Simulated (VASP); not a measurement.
# ZrFe5Co14 in VASP: notebook, part 2 of 2

VASP 6.6.1. The steps go on from the part before.

### 3 Single point, PBE

The input, INCAR:

```
SYSTEM = ZrFe5Co14
ALGO = Normal ; EDIFF = 1E-7
ENCUT = 520 ; GGA = PE
ISIF = 2 ; ISMEAR = -1
ISYM = 0 ; LASPH = .True.
LCHARG = .False. ; LREAL = Auto
LWAVE = .False. ; NBANDS = 105
NELM = 60 ; PREC = Accurate
SIGMA = 0.2249
```

The input, KPOINTS:

```
Automatic mesh
0
Gamma
  1 1 1
  0.25 0.25 0.25
```

The input, POSCAR:

```
ZrFe5Co14
1.0
    6.0449880000     -0.0587590000     -0.2216450000
   -0.0587590000      6.4854100000     -0.0245630000
   -0.2216450000     -0.0245630000      6.0708720000
Co Fe Zr
14 5 1
Direct
    0.7560990708      0.1026112925      0.1528997844
    0.8944830407      0.5745687257      0.7451382314
    0.8542808601      0.8964639682      0.4912956369
    0.4191314515      0.3150390923      0.2799305760
    0.7741791402      0.4426475994      0.4005282418
    0.6055543097      0.4787343930      0.9863230913
    0.2242275016      0.8829760837      0.6174953855
    0.5613222597      0.8286536977      0.1977056168
    0.6088075973      0.8353357288      0.8291643295
    0.8584327915      0.6844817942      0.1118927005
    0.6873720918      0.2362087180      0.7091595049
   -0.0259835140      1.0146960399      0.8442213677
    0.5163171617      0.0346679733      0.4919081916
    0.4490923272      0.5285103045      0.6121319750
    0.1622817253      0.9593646086      0.1936780756
    0.3096239537      0.1542534309      0.8968183695
    0.2406764349      0.6443880661      0.8848634648
    0.9771161504      0.3120046265      0.0472481842
    0.1932725833      0.5802013831      0.3084048533
    0.0915543714      0.2352188204      0.4917496611
```

Potentials or basis: VASP PAW PBE potentials, release 64 (Co, Fe, Zr_sv).

On the command line:

```sh
$ cat potpaw_PBE.64/Co/POTCAR potpaw_PBE.64/Fe/POTCAR potpaw_PBE.64/Zr_sv/POTCAR > POTCAR
$ mpirun -np 1 vasp_std > vasp.out
```

OUTCAR:

```text
SYSTEM = ZrFe5Co14
   EDIFF = 1E-7
   ENCUT = 520
   GGA = PE
   ISIF = 2
   ISMEAR = -1
   ISYM = 0
   LASPH = .True.
   LREAL = Auto
   NELM = 60
   PREC = Accurate

 ion  position               nearest neighbor table
   1  0.756  0.103  0.153-  18 2.03   8 2.14  12 2.44   3 2.50  15 2.64  13 2.64   4 2.64   5 2.66
                             9 2.70   6 2.79  10 2.81  11 2.84  20 2.90  16 3.04
   2  0.894  0.575  0.745-  17 2.24   5 2.32  10 2.36   6 2.44  11 2.51   9 2.52  18 2.54   3 2.61
                            14 2.77  12 2.94   7 2.95  20 2.99
   3  0.854  0.896  0.491-  13 2.25   7 2.32  12 2.33   8 2.45   1 2.50  20 2.60   2 2.61   9 2.65
                            10 2.68  15 2.72  11 2.80   5 3.01
   4  0.419  0.315  0.280-  19 2.23  13 2.30   5 2.35   6 2.42  14 2.43  20 2.49  16 2.58   1 2.64
                            15 2.78  18 2.93  11 3.02
   5  0.774  0.443  0.401-   2 2.32   4 2.35  11 2.40  20 2.40  10 2.44  14 2.50   1 2.66   6 2.66
                            18 2.69  19 2.77   3 3.01   8 3.06  13 3.12
   6  0.606  0.479  0.986-  10 2.11  11 2.38   4 2.42  14 2.42   2 2.44   9 2.51  17 2.51  18 2.52
[... 194 lines left out ...]
 k-point     1 :       0.2500    0.2500    0.2500
  band No.  band energies     occupation
      1     -39.5352      2.00000
      2     -17.7574      2.00000
      3     -17.7364      2.00000
      4     -17.6780      2.00000
      5       1.1823      2.00000
      6       2.7281      2.00000
[... 93 lines left out ...]
    100       9.0429      0.29359
    101       9.0882      0.24659
 [bands above 101 left out]

------------------------ aborting loop because EDIFF is reached ----------------------------------------

  FORCE on cell =-STRESS in cart. coord.  units (eV):
  Direction    XX          YY          ZZ          XY          YZ          ZX
  --------------------------------------------------------------------------------------
  -------------------------------------------------------------------------------------
  Total        4.6263389     -3.9738110     -2.3410072      4.0317881      0.3819464      0.2614602
  in kB       31.1883188    -26.7893227    -15.7818268     27.1801733      2.5748797      1.7626257
  external PRESSURE =      -3.7942769 kB  Pullay stress =       0.0000000 kB

 VOLUME and BASIS-vectors are now :
 -----------------------------------------------------------------------------
  energy-cutoff  :      520.00
  volume of cell :      237.66
      direct lattice vectors                 reciprocal lattice vectors
     6.044988000 -0.058759000 -0.221645000     0.165663105  0.001523869  0.006054456
    -0.058759000  6.485410000 -0.024563000     0.001523869  0.154208637  0.000679570
    -0.221645000 -0.024563000  6.070872000     0.006054456  0.000679570  0.164944778

 POSITION                                       TOTAL-FORCE (eV/Angst)
 -----------------------------------------------------------------------------------
      4.53069      0.61729      0.75813        -1.345050     -0.010719      0.441765
      5.20822      3.65545      4.31127        -0.216005      0.379289     -0.481779
      5.00255      5.75167      2.77123         0.056702     -1.702174     -0.943043
      2.45309      2.01165      1.59879         0.456250     -0.384206     -1.688261
      4.56512      2.81542      2.24909        -0.749504      1.121983     -1.536122
      3.41382      3.04498      5.84186        -1.897422     -1.106515     -0.294112
[... 12 lines left out ...]
      1.06588      3.74391      1.81520        -0.388067      1.706644     -0.403892
      0.43063      1.50803      2.95928         0.003306      0.462397      1.670925
 -----------------------------------------------------------------------------------
    total drift:                               -0.000341     -0.002686      0.000258

  FREE ENERGIE OF THE ION-ELECTRON SYSTEM (eV)
  ---------------------------------------------------
  free  energy   TOTEN  =      -141.6208294698 eV

  energy  without entropy=     -134.4063921293  energy(sigma->0) =     -138.01361080
```

stdout:

```text
POSCAR found type information on POSCAR CoFeZr
 POSCAR found :  3 types and      20 ions
 scaLAPACK will be used
 LDA part: xc-table for (Slater+PW92), standard interpolation
 POSCAR, INCAR and KPOINTS ok, starting setup
 FFT: planning ... GRIDC
[... 16 lines left out ...]
|     the parameter NBANDS in file INCAR to ensure that the highest band      |
|     is unoccupied at all k-points. It is always recommended to include      |
|     a few unoccupied bands to accelerate the convergence of                 |
|     molecular-dynamics runs (even for insulators or semiconductors),        |
|     since the presence of unoccupied bands improves wavefunction            |
|     prediction and helps to suppress 'band-crossings'.                      |
|                                                                             |
 -----------------------------------------------------------------------------
```

It took 3.2 min on 1 thread of AMD EPYC 7R43 (Zen 3), shared host; peak memory 0.3 GiB.

What came out:

- Free energy: -141.6208 eV
- Pressure: -0.4 GPa
- Largest force: 3.949 eV/Å

Forces in eV/Å, atoms in the order of the input:
```
Co  -1.345 -0.011  0.442
Co  -0.216  0.379 -0.482
Co   0.057 -1.702 -0.943
Co   0.456 -0.384 -1.688
Co  -0.750  1.122 -1.536
Co  -1.897 -1.107 -0.294
Co   0.696 -1.733 -0.379
Co  -3.391 -1.753  0.836
Co  -0.467  0.174 -0.687
Co   3.601  1.013  0.483
Co   0.621  0.637  1.598
Co  -0.965 -1.628  0.398
Co  -1.322 -0.138 -0.976
Co   0.409  0.363 -0.396
Fe   0.466 -0.647  0.060
Fe   2.013  0.527  0.693
Fe  -0.065 -0.275  2.283
Fe   2.484  2.993 -0.677
Fe  -0.388  1.707 -0.404
Zr   0.003  0.462  1.671
```

Levels at points of the mesh, in eV from the Fermi level:
```tsv
k point	band 86	band 87	band 88	band 89	band 90	band 91
(0.25, 0.25, 0.25)	-0.14	-0.11	-0.06	0.01	0.04	0.06
```

Caveat: the k points lie up to 1.04 Å⁻¹ apart; the atoms stand as in a frame of molecular dynamics; the run has no spin polarisation. Spin polarisation is off, so any magnetic state and its effect on volume and gap are missing.

### 4 Single point, PBE

The input, INCAR:

```
ALGO     = Normal         # electronic algorithm
EDIFF    = 1E-7           # SCF threshold, eV
ENCUT    = 520            # plane-wave cutoff, eV
GGA      = PE             # functional
ISIF     = 2              # what is computed and relaxed
ISMEAR   = -1             # smearing method
ISYM     = 0            
LASPH    = T              # aspherical terms in the spheres
LCHARG   = F              # write CHGCAR
LREAL    = Auto         
LWAVE    = F              # write WAVECAR
NBANDS   = 105            # bands
NELM     = 60             # most SCF steps
PREC     = Accurate       # precision mode
SIGMA    = 0.162          # smearing width, eV
```

KPOINTS is that of step 3.

The input, POSCAR:

```
ZrFe5Co14
1.0
    6.0449880000     -0.0587590000     -0.2216450000
   -0.0587590000      6.4854100000     -0.0245630000
   -0.2216450000     -0.0245630000      6.0708720000
Co Fe Zr
14 5 1
Direct
    0.7759243708      0.0458004471      0.2077570987
    0.8980066605      0.5364403322      0.7371868934
    0.8108802287      0.8300786060      0.5094076714
    0.3983085765      0.3077521627      0.2347734264
    0.7291773125      0.5053178608      0.3254805287
    0.5976788637      0.4334778673      0.9510109995
    0.2573673965      0.8752345143      0.6068078164
    0.5316412858      0.7768268479      0.2154825255
    0.5909974489      0.8123595004      0.8183042924
    0.9154485735      0.6960257094      0.0961712055
    0.6961572404      0.2242110193      0.7435933531
    0.9632053223     -0.0410325947      0.8568911945
    0.5098077406      0.1024486491      0.4906444713
    0.4409251906      0.5096377019      0.5943950218
    0.1578446037      0.9172737811      0.2176347093
    0.3601853505      0.1874544647      0.8877551241
    0.2559261544      0.6537885537      0.9287895974
    1.0322924824      0.3118307803      0.0777179896
    0.1961940552      0.5834853380      0.3466791232
    0.0668854952      0.2464281927      0.5250474481
```

On the command line:

```sh
$ cat potpaw_PBE.64/Co/POTCAR potpaw_PBE.64/Fe/POTCAR potpaw_PBE.64/Zr_sv/POTCAR > POTCAR
$ mpirun -np 1 vasp_std > vasp.out
```

Wall time 2.8 min (1 thread of AMD EPYC 7R43 (Zen 3), shared host); peak memory 0.3 GiB.

Results (log left out):

- Free energy: -140.2444 eV
- Pressure: -2.2 GPa
- Largest force: 5.357 eV/Å

Forces on the atoms (eV/Å):
```
Co   0.015  1.371 -1.291
Co   0.053  1.237 -0.039
Co   0.766  0.099 -0.134
Co  -0.263  0.426 -0.311
Co   0.724 -2.181  1.357
Co   0.097  4.269  3.235
Co  -0.841 -0.778  0.148
Co  -1.501  0.256 -0.140
Co   0.042  0.330  0.429
Co  -1.413 -0.895 -0.462
Co   3.016 -2.252 -0.326
Co   0.803  0.978 -0.091
Co  -0.130 -1.786 -1.447
Co   1.108  0.098  0.828
Fe   1.575  1.997 -0.220
Fe  -1.771 -2.491 -0.231
Fe  -0.186 -0.697  0.513
Fe  -0.564  0.462 -0.807
Fe  -1.394  0.924 -1.372
Zr  -0.135 -1.370  0.364
```

Stress tensor (GPa, compression positive):
```
-2.01  2.84  3.44
 2.84 -5.10  0.08
 3.44  0.08  0.55
```

Levels at points of the mesh, in eV from the Fermi level:
```csv
k point,band 86,band 87,band 88,band 89,band 90,band 91,band 92,band 93
"(0.25, 0.25, 0.25)",-0.14,-0.08,-0.05,-0.02,0.01,0.05,0.10,0.13
```

Caveat: the k points lie up to 1.04 Å⁻¹ apart; the atoms stand as in a frame of molecular dynamics; the run has no spin polarisation. Spin polarisation is off, so any magnetic state and its effect on volume and gap are missing.

### 5 Summary

| cell | smearing | pressure (GPa) | largest force (eV/Å) |
| --- | --- | --- | --- |
| as given, atomic positions A | fermi-dirac 0.2249 eV | 4.9 | 5.82 |
| as given, atomic positions B | fermi-dirac 0.2249 eV | -0.4 | 3.95 |
| as given, atomic positions C | fermi-dirac 0.162 eV | -2.2 | 5.36 |

Alike in all rows: task single point; level PBE; potentials or basis VASP PAW PBE potentials, release 64 (Co, Fe, Zr_sv); no spin polarisation; k mesh 1 × 1 × 1, shifted; cutoff (eV) 520.

Caveats: all runs use coarse meshes; the atoms stand as in a frame of molecular dynamics; the run has no spin polarisation.

Absolute energies hang on the potentials; compare differences alone.

Checking the settings:

The output of some of the VASP runs behind these results holds a warning:

```
Your highest band is occupied at some k-points! Unless you are
performing a calculation for an insulator or semiconductor, without
unoccupied bands, you have included TOO FEW BANDS!! Please increase
the parameter NBANDS in file INCAR to ensure that the highest band
is unoccupied at all k-points. It is always recommended to include
a few unoccupied bands to accelerate the convergence of
molecular-dynamics runs (even for insulators or semiconductors),
since the presence of unoccupied bands improves wavefunction
prediction and helps to suppress 'band-crossings'.
```

With so few bands the highest one wasn't always empty. A run without an empty band can't tell whether further states should be occupied, and if they should, its results are off.

Each run in the table below was done again with the change shown and all else as before. The warning no longer appears. No other runs are compared here.

| run | change | quantity | first run | second run |
| --- | --- | --- | --- | --- |
| step 3: ZrFe5Co14, PBE, 1×1×1 mesh | NBANDS 105 → 147 | energy per atom, σ → 0 (eV) | -6.9007 | -6.8995 |
| ZrFe5Co14, PBE, 1×1×1 mesh; its input isn't in this part, but step 5 uses its results | NBANDS 105 → 147 | pressure (GPa) | 4.92 | 4.98 |

The values in the table hardly move, which could only be known by checking.

All runs used VASP 6.6.1, the later ones in a build with local bug fixes. The second runs took 161 s to 239 s each on one core of an Intel Xeon, on a shared host.
